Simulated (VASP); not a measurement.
The system is Na5H.

```
Na H
1.0
     5.76522    0.00000    0.00000
    -2.88261    4.99283    0.00000
     0.00000    0.00000    5.10100
Na H
5 1
Direct
  0.00000 0.60751 0.00000
  0.60751 0.00000 0.00000
  0.39249 0.39249 0.00000
  0.66667 0.33333 0.50000
  0.33333 0.66667 0.50000
  0.00000 0.00000 0.50000
```

The cell was generated, and may not be a known phase.

- Program: VASP 6.6.1
- Task: relaxation of cell and atoms
- Functional: PBE
- Potentials or basis: VASP PAW PBE potentials, release 64 (Na_sv, H_h)
- Cutoff: 1230 eV
- k mesh: 3 × 3 × 4
- Occupations: gaussian, width 0.1 eV
- Spin: no spin polarisation

At the start: pressure 4.3 GPa; volume 24.47 Å³/atom.

Task: Where does the relaxation end?

Result: Over 30 steps the energy falls by 282.8 meV/atom and the volume is 29.45 Å³/atom (+20.4 %); space group P-62m (No. 189, to 0.1 Å) before and after.

Step by step:
| step | energy change (eV) | largest force (eV/Å) | pressure (GPa) | volume (Å³) |
| --- | --- | --- | --- | --- |
| 1 | 0.0000 | 0.8164 | 4.30 | 146.83 |
| 2 | -0.3886 | 0.6609 | 2.26 | 161.21 |
| 3 | -0.6712 | 0.4370 | 0.02 | 187.19 |
| 4 | -0.6845 | 0.3932 | -0.32 | 193.48 |
| 5 | -0.6854 | 0.3813 | -0.40 | 195.16 |
| 6 | -0.7232 | 0.3720 | -0.39 | 193.35 |
| 7 | -0.8281 | 0.3279 | -0.35 | 188.00 |
| 8 | -0.9729 | 0.1428 | -0.12 | 177.55 |
| 9 | -0.4608 | 1.1905 | 1.54 | 157.75 |
| 10 | -0.9783 | 0.1148 | -0.03 | 175.68 |
| 11 | -0.9782 | 0.0625 | 0.20 | 171.28 |
| 12 | -0.9844 | 0.0368 | 0.08 | 173.54 |
| 13 | -1.0067 | 0.0189 | 0.01 | 174.09 |
| 14 | -1.0582 | 0.0155 | -0.06 | 174.86 |
| 15 | -1.2141 | 0.0084 | 0.12 | 172.61 |
| 16 | -1.4656 | 0.1336 | 2.78 | 150.65 |
| 17 | -1.4707 | 0.0117 | 0.75 | 165.26 |
| 18 | -1.5529 | 0.0397 | 1.75 | 157.55 |
| 19 | -1.5515 | 0.0720 | 2.08 | 154.92 |
| 20 | -1.5232 | 0.1144 | 2.41 | 152.84 |
| 21 | -1.5271 | 0.1236 | 2.38 | 153.29 |
| 22 | -1.5316 | 0.1560 | 2.28 | 154.62 |
| 23 | -1.5396 | 0.1519 | 2.21 | 155.15 |
| 24 | -1.5623 | 0.1395 | 2.02 | 156.75 |
| 25 | -1.6020 | 0.1156 | 1.64 | 159.98 |
| 26 | -1.6591 | 0.0745 | 0.93 | 166.57 |
| 27 | -1.6884 | 0.0076 | -0.37 | 180.27 |
| 28 | -1.6916 | 0.0220 | -0.08 | 176.96 |
| 29 | -1.6933 | 0.0244 | -0.05 | 176.90 |
| 30 | -1.6968 | 0.0311 | 0.01 | 176.72 |

Final structure:
```cif
data_structure
_symmetry_space_group_name_H-M 'P 1'
_symmetry_Int_Tables_number 1
_cell_length_a 7.8372
_cell_length_b 7.8372
_cell_length_c 3.3221
_cell_angle_alpha 90.000
_cell_angle_beta 90.000
_cell_angle_gamma 120.000
_cell_volume 176.72
loop_
_atom_site_label
_atom_site_type_symbol
_atom_site_fract_x
_atom_site_fract_y
_atom_site_fract_z
_atom_site_occupancy
Na1 Na 0.00000 0.76840 0.00000 1
Na2 Na 0.76840 0.00000 0.00000 1
Na3 Na 0.23160 0.23160 0.00000 1
Na4 Na 0.66667 0.33333 0.50000 1
Na5 Na 0.33333 0.66667 0.50000 1
H1 H 0.00000 0.00000 0.50000 1
```

Caveat: the k points lie up to 0.47 Å⁻¹ apart in the final cell; the volume moved by over 15 % at a fixed basis, so the end points are rough; the highest band isn't always empty, so the run may have too few bands.

Time and hardware: the PBE cell relaxation behind this (6 atoms in its input) took 29 min of wall time on one MPI rank of Intel Xeon 6975P-C (Granite Rapids). Launch command: `mpirun -np 1 vasp_std > vasp.out`. The host was shared with other jobs, which can slow a run.

Follow-up:

There is a warning in the output of the VASP run above:

```
Your highest band is occupied at some k-points! Unless you are
performing a calculation for an insulator or semiconductor, without
unoccupied bands, you have included TOO FEW BANDS!! Please increase
the parameter NBANDS in file INCAR to ensure that the highest band
is unoccupied at all k-points. It is always recommended to include
a few unoccupied bands to accelerate the convergence of
molecular-dynamics runs (even for insulators or semiconductors),
since the presence of unoccupied bands improves wavefunction
prediction and helps to suppress 'band-crossings'.
```

With 27 bands the highest one wasn't always empty. A run without an empty band can't tell whether further states should be occupied, and if they should, its results are off.

So the calculation was run again with this line in the INCAR, and nothing else changed:

```
NBANDS = 38
```

The warning no longer appears.

|  | first run | second run |
| --- | --- | --- |
| relaxed volume per atom (Å³) | 29.45 | 29.49 |
| relaxed length of the first cell vector (Å) | 7.837 | 7.831 |
| relaxed length of the third cell vector (Å) | 3.322 | 3.331 |

Here the values hardly move, which could only be known by checking.

Both runs used VASP 6.6.1, the later one in a build with local bug fixes. The second took 67 min on one core of an Intel Xeon Platinum 8375C, on a shared host.
